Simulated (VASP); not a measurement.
# Gap, carriers and strain in SiC, part 3 of 3

Wanted: where the band edges of SiC lie, how heavy the carriers are and how strain moves the gap. The start is a cell from a database of measured crystal structures.

VASP 6.6.1, plane waves and PAW; the level of theory is named at each step.

So far, least gap on mesh and path (eV): step 3 (bands on a dense mesh, LDA) 1.30; step 5 (bands with spin-orbit coupling, LDA, spin-orbit coupling) 1.30; step 8 (bands on the mesh of the strain series, LDA) 1.30; step 10 (bands of the strained cell, strain hydrostatic -0.5 %, LDA) 1.29; step 16 (bands of the strained cell, strain along x 0.5 %, LDA) 1.28.

### 18. Orbitals for bands with HSE06 (continued)

The PAW data sets were made with LDA, a small mismatch for this functional.

A gap read on the k-mesh alone can miss the band edges.

Numbers from this step:

```yaml
bands: 10
irreducible_k_points: 16
symmetry_operations: 24
free_energy_toten: -15.11 eV
fermi_energy: 8.362 eV
pressure: 2.024 GPa
least_direct_gap_at_k: 0.5, 0.5, 0
gap_on_the_k_mesh: 1.351 eV
least_direct_gap_on_the_k_mesh: 4.519 eV
```

At this level the gap is 1.35 eV on the k-mesh of the self-consistent run, which can miss the band edges.

### 19. Bands with HSE06

This step: HSE06; plane waves and PAW (Si, C) (VASP 6.6.1).

A quarter of screened exact exchange corrects much of the semilocal gap error; its cost forces a coarser mesh.

Contents of INCAR:

```
SYSTEM = SiC
PREC = Accurate
ENCUT = 520
EDIFF = 1E-06
NELM = 100
ISMEAR = 0
SIGMA = 0.02
LREAL = .FALSE.
ALGO = Normal
LHFCALC = .TRUE.
AEXX = 0.25
GGA = PE
HFSCREEN = 0.2
LASPH = .TRUE.
NBANDS = 10
PRECFOCK = Fast
LORBIT = 11
LWAVE = .FALSE.
LCHARG = .FALSE.
KPAR = 4
ISIF = 2
```

Contents of POSCAR:

```
SiC
1.0
    0.0000000000      2.1790000000      2.1790000000
    2.1790000000      0.0000000000      2.1790000000
    2.1790000000      2.1790000000      0.0000000000
Si C
1 1
Direct
    0.0000000000      0.0000000000      0.0000000000
    0.2500000000      0.2500000000      0.2500000000
```

Contents of KPOINTS:

```
Automatic mesh
0
Gamma
6 6 6
0 0 0
```

Contents of KPOINTS_OPT:

```
Line mode
8
Line-mode
Reciprocal
  0.00000000   0.00000000   0.00000000 GAMMA
  0.50000000   0.00000000   0.50000000 X

  0.50000000   0.00000000   0.50000000 X
  0.50000000   0.25000000   0.75000000 W

  0.50000000   0.25000000   0.75000000 W
  0.37500000   0.37500000   0.75000000 K

  0.37500000   0.37500000   0.75000000 K
  0.00000000   0.00000000   0.00000000 GAMMA

  0.00000000   0.00000000   0.00000000 GAMMA
  0.50000000   0.50000000   0.50000000 L

  0.50000000   0.50000000   0.50000000 L
  0.62500000   0.25000000   0.62500000 U

  0.62500000   0.25000000   0.62500000 U
  0.50000000   0.25000000   0.75000000 W

  0.50000000   0.25000000   0.75000000 W
  0.50000000   0.50000000   0.50000000 L

  0.50000000   0.50000000   0.50000000 L
  0.37500000   0.37500000   0.75000000 K

  0.62500000   0.25000000   0.62500000 U
  0.50000000   0.00000000   0.50000000 X
```

Potentials, in the order of the species: Si and C (LDA family, release 64).

The run starts from files that an earlier step left in the folder.

Command:

```
$ mpirun -np 4 vasp_std
```

Elapsed: 56 s, on 4 MPI ranks of Intel Xeon 6975P-C (Granite Rapids), shared host; peak memory 0.99 GiB.

This step gave:

| Property | Result |
| --- | --- |
| SCF cycles | 9 |
| free energy (TOTEN) | -17.53 eV |
| Fermi energy | 7.832 eV |
| pressure | -3.102 GPa |
| least gap on mesh and path | 2.254 eV |
| least direct gap on mesh and path | 5.735 eV |
| least direct gap at k | 0.5, 0, 0.5 |

The electronic bands at the labelled points (eV, zero at the valence-band top; v1 is the highest filled band, c1 the lowest empty one):

```tsv
point	v3	v2	v1	c1	c2	c3	c4
Γ	0.00	0.00	0.00	7.56	8.61	8.61	8.61
0.57 of the way	-4.47	-2.45	-2.45	4.45	6.96	12.90	12.90
X	-8.53	-3.48	-3.48	2.25	5.38	15.93	15.93
0.43 of the way	-8.27	-4.22	-4.18	3.63	6.74	14.14	15.56
W	-7.67	-5.43	-5.04	6.35	10.92	11.05	11.05
0.43 of the way	-7.80	-5.76	-4.08	5.53	9.54	11.79	12.94
K	-7.95	-6.01	-2.83	4.11	9.09	13.52	14.20
0.43 of the way	-5.65	-3.84	-0.85	7.52	9.59	9.96	10.83
Γ	0.00	0.00	0.00	7.56	8.61	8.61	8.61
0.43 of the way	-3.77	-0.53	-0.53	7.40	9.28	9.28	10.48
L	-9.33	-1.15	-1.15	6.65	8.49	8.49	11.59
0.57 of the way	-8.57	-4.20	-2.03	5.57	9.87	10.84	12.71
U	-7.95	-6.01	-2.83	4.11	9.09	13.52	14.20
0.57 of the way	-7.80	-5.76	-4.08	5.53	9.54	11.79	12.94
W	-7.67	-5.43	-5.04	6.35	10.92	11.05	11.05
0.57 of the way	-8.75	-3.49	-2.10	6.54	8.33	10.95	12.77
L	-9.33	-1.15	-1.15	6.65	8.49	8.49	11.59
0.57 of the way	-8.57	-4.20	-2.03	5.57	9.87	10.84	12.71
K	-7.95	-6.01	-2.83	4.11	9.09	13.52	14.20
jump to U	-7.95	-6.01	-2.83	4.11	9.09	13.52	14.20
0.57 of the way	-8.40	-4.33	-3.36	2.87	6.15	15.35	15.54
X	-8.53	-3.48	-3.48	2.25	5.38	15.93	15.93
```

Of the projections kept (Si, C), the largest for each band there; the rest of the weight can lie on other orbitals:

```tsv
point	v3	v2	v1	c1	c2	c3	c4
Γ	C 0.88	C 0.88	C 0.88	C 0.79	Si 0.98	Si 0.98	Si 0.98
X	Si 0.66	C 0.58	C 0.58	Si 0.53	Si 0.90	C 0.59	C 0.59
W	Si 0.69	C 0.61	Si 0.53	C 0.98	Si 0.69	Si 0.72	C 0.52
K	Si 0.67	C 0.52	C 0.61	Si 0.56	C 0.51	C 0.51	C 0.61
Γ	C 0.88	C 0.88	C 0.88	C 0.79	Si 0.98	Si 0.98	Si 0.98
L	Si 0.61	C 0.72	C 0.72	Si 0.59	Si 0.91	Si 0.91	C 0.94
```

At this level the gap is 2.25 eV.

The path shows an indirect gap of 2.25 eV (valence top at Γ, conduction bottom at X). The least direct gap is 5.74 eV.

### 20. Summary of results

* gap, LDA: 1.30 eV
* gap with spin-orbit coupling: 1.30 eV
* gap, HSE06 without spin-orbit coupling: 2.25 eV
* electron masses, over edge bands and x, y, z, with spin-orbit coupling: 0.22 to 0.68 electron masses
* hole masses, over edge bands and x, y, z, with spin-orbit coupling: 0.44 to 0.59 electron masses
* mean electronic dielectric constant: 6.98

In this F-43m structure, which need not be the stable phase, the LDA gap is 1.30 eV and indirect; the smallest direct gap is 4.50 eV. Spin-orbit coupling changes the gap by -0.01 eV. HSE06, on a coarser mesh, gives 2.25 eV, 0.95 eV more. The two step lengths give masses within 9 % of each other, so the edges are near parabolic along x, y and z; other directions were not tested. The strain series leaves spin-orbit coupling out, which changes how the degenerate top splits under uniaxial strain, so those slopes would differ with it. Stretching all axes by 0.5 % moves the gap by +13 meV. Where a small direct gap sets a mass, a semilocal functional that makes the gap too small makes the mass too light; phonons, excitons and temperature are left out.

Comparison with the measured values:

| quantity | measured | LDA | LDA, spin-orbit coupling | HSE06 |
| --- | --- | --- | --- | --- |
| band gap (least gap) (eV) | 2.4 | 1.30 (-1.10 eV) | 1.30 (-1.10 eV) | 2.25 (-0.15 eV) |
| ε∞ (mean of the tensor) | 6.49 | 6.98 (+7.6 %) | - | - |

Cost of the run behind each band gap, in core time: LDA 24 s, LDA, spin-orbit coupling 42 s, HSE06 3.7 min.

Measured values from pmc:7200658 (2020) and arxiv:astro-ph/9903031 (1999).

**Verdict.** For the band gap, of the levels listed nearest comes HSE06 (-0.15 eV, good agreement) and farthest LDA, spin-orbit coupling (-1.10 eV, a clear miss). Zero-point and thermal motion shift the measured gap. The ε∞ is off by +7.6 %: fair agreement. The grades are ours: good and fair within 7 and 18 % for the ε∞.

[Lines on the potential files, build, host, timing and source positions are cut from VASP's logs without a mark.]

[Logs are printed without paths, hosts, clocks, repeated set-up lines and the standing remarks that a program may print on its own settings, such as how far it seeks lower states.]

[Hosts, paths, dates, database ids (printed as entryN), source tags and the programs' standing remarks are cut or masked in the printed files.]

[In band tables of VASP the shares of atoms and orbitals are scaled to a sum of 1 inside the atoms' spheres.]
